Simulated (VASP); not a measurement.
Input of a VASP 6.6.1 run:

The input INCAR:

```
PREC = Accurate
ENCUT = 600
EDIFF = 1E-6
ISMEAR = -1
SIGMA = 0.02
LREAL = False
LASPH = True
NELM = 100
ALGO = Normal
ISIF = 3
LWAVE = False
LCHARG = False
LDIPOL = True
IDIPOL = 3
DIPOL = 0.5 0.5 0.500
GGA = PE
IBRION = 2
NSW = 80
EDIFFG = -0.005
```

KPOINTS

```
Automatic mesh
0
Gamma
  12 12 1
```

File POSCAR:

```
RuIF
1.0
    3.1787388800      0.0000000000      0.0000000000
   -1.5893694400      2.7528686221      0.0000000000
    0.0000000000      0.0000000000     18.0000000000
Ru F I
1 1 1
Direct
    0.3333333333      0.6666666667      0.5000000000
    0.6666666667      0.3333333333      0.5862125156
    0.6666666667      0.3333333333      0.4137874844
```

Potentials or basis: VASP PAW PBE potentials, release 64 (Ru_pv, F, I).

Command:

```bash
$ cat potpaw_PBE.64/Ru_pv/POTCAR potpaw_PBE.64/F/POTCAR potpaw_PBE.64/I/POTCAR > POTCAR
$ mpirun -np 1 vasp_std > vasp.out
```

Predict the band gap on the k mesh.

0.82 eV (least direct gap 0.93 eV).

What does it give for the space group after relaxing (to 0.1 Å)?

P3m1 (No. 156).

Estimate the relaxed cell.

a = 3.655 Å, b = 3.655 Å, c = 16.277 Å, α = 90.00°, β = 90.00°, γ = 120.00°.

The path:
```
step  energy change (eV)  largest force (eV/Å)  pressure (GPa)  volume (Å³)
   1              0.0000                2.6481            6.67       157.51
   2             -0.2784                2.2506           -3.16       212.21
   3             -0.6545                1.2737           -0.52       183.81
   4             -1.0192                1.8379           -0.23       185.35
   5             -0.7901                2.9539            1.30       185.10
   6             -1.2545                1.4876           -0.11       186.15
   7             -1.2672                1.3884            0.04       186.19
   8             -1.2740                1.2968            0.77       187.42
   9             -1.3097                0.6361            0.36       186.86
  10             -1.3327                0.1131           -0.38       190.93
  11             -1.3332                0.1016           -0.30       190.42
  12             -1.3344                0.2170            0.18       187.76
  13             -1.3357                0.0758           -0.03       188.91
  14             -1.3357                0.0943           -0.01       188.75
  15             -1.3359                0.0171           -0.02       188.41
  16             -1.3360                0.0282           -0.02       188.54
  17             -1.3359                0.0066           -0.02       188.45
  18             -1.3359                0.0063           -0.02       188.45
  19             -1.3359                0.0075            0.00       188.28
  20             -1.3359                0.0085            0.01       188.27
  21             -1.3359                0.0084            0.01       188.28
  22             -1.3360                0.0068           -0.01       188.36
  23             -1.3360                0.0059           -0.01       188.36
  24             -1.3360                0.0045           -0.01       188.35
  25             -1.3360                0.0029            0.00       188.31
```

Caveat: the volume moved by over 15 % at a fixed basis, so the end points are rough; spin-orbit coupling is left out, which moves the levels of the heavy elements.

Time and hardware: the PBE cell relaxation behind this (3 atoms in its input) took 11 min of wall time on one MPI rank of Intel Xeon 6975P-C (Granite Rapids). The host was shared with other jobs.

Follow-up:

A setting needs another look in the VASP run above. ISIF = 3 relaxes the whole cell, including the vector across the vacuum. That length has no physical value to relax to, so the relaxed volume means nothing, and if the vacuum shrinks the periodic images begin to interact. Only the in-plane vectors should relax.

So the calculation was run again with this line in the INCAR, and nothing else changed:

```
LATTICE_CONSTRAINTS = .TRUE. .TRUE. .FALSE.
```

|  | first run | second run |
| --- | --- | --- |
| length of the vector across the vacuum (Å) | 16.277 | 18.000 |
| relaxed length of the first cell vector (Å) | 3.655 | 3.655 |
| relaxed length of the second cell vector (Å) | 3.655 | 3.655 |
| gap on the k mesh (eV) | 0.82 | 0.82 |

The first run's third vector and volume are artefacts of the relaxation. The in-plane vectors agree to 0.002 Å, so those stand.

Both runs used VASP 6.6.1, the later one in a build with local bug fixes that don't change this comparison. The second took 16 min on one core of an Intel Xeon Platinum 8259CL, on a shared host.
